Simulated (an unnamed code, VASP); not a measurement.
**One calculation of Eu3Si, two programs**

```
Eu Si
1.0
     4.86995    0.00000    0.00000
     0.00000    4.86995    0.00000
     0.00000    0.00000    4.86995
Eu Si
3 1
Direct
  0.00000 0.50000 0.50000
  0.50000 0.50000 0.00000
  0.50000 0.00000 0.50000
  0.00000 0.00000 0.00000
```

Alike in both runs: task single point; functional PBE; k mesh 8 × 8 × 8; occupations gaussian, width 0.05 eV; collinear spin.

```csv
,VASP,unnamed code
version,VASP 6.6.1,unnamed code
potentials or method,"VASP PAW PBE potentials, release 64 (Eu, Si), cutoff 520 eV","scalar-relativistic, plane waves, PAW"
valence electrons in the cell,55,55
```

The unnamed code gave:

* gap on the k mesh at the Fermi level (eV): none
* pressure (GPa): -0.6
* net moment per atom (μB): 5.42
* size of the moment on the site where the two differ most (μB): 7.00

**Question.** Which values does VASP return?

**Answer.** gap on the k mesh at the Fermi level (eV): none; pressure (GPa): -0.9; net moment per atom (μB): 5.42; size of the moment on the site where the two differ most (μB): 6.68.

Site moments also hang on the region over which each program counts them. A gap of «none» marks a metal or a gap that the smearing closes. The unnamed code's warnings: given moment on shells.

Spin-orbit coupling is off throughout. Noted on VASP's run: too few bands were computed for a metal, which may touch its energy and stress.

Time and hardware:

- unnamed code: 21 s of wall time on 2 threads of an Arm Neoverse V2, started by `dft run input.yaml --threads 2 --pin off --max-ram 2662MiB --backend cpu --events-out ev --progress --plain --runs-dir out`.

Each run was timed once on a host shared with other jobs, which can slow it. A time includes anything else that the run computed. The unnamed code was a development build.

Checking the settings:

The output of the VASP run above holds a warning:

```
Your highest band is occupied at some k-points! Unless you are
performing a calculation for an insulator or semiconductor, without
unoccupied bands, you have included TOO FEW BANDS!! Please increase
the parameter NBANDS in file INCAR to ensure that the highest band
is unoccupied at all k-points. It is always recommended to include
a few unoccupied bands to accelerate the convergence of
molecular-dynamics runs (even for insulators or semiconductors),
since the presence of unoccupied bands improves wavefunction
prediction and helps to suppress 'band-crossings'.
```

With 40 bands the highest one wasn't always empty. A run without an empty band can't tell whether further states should be occupied, and if they should, its results are off.

So the calculation was run again with this line in the INCAR, all else as before:

```
NBANDS = 56
```

The warning no longer appears.

|  | first run | second run |
| --- | --- | --- |
| size of the cell's net moment (μB) | 21.66 | 21.66 |

Here the values hardly move, which could only be known by checking.

Both runs used VASP 6.6.1, the later one in a build with local bug fixes.
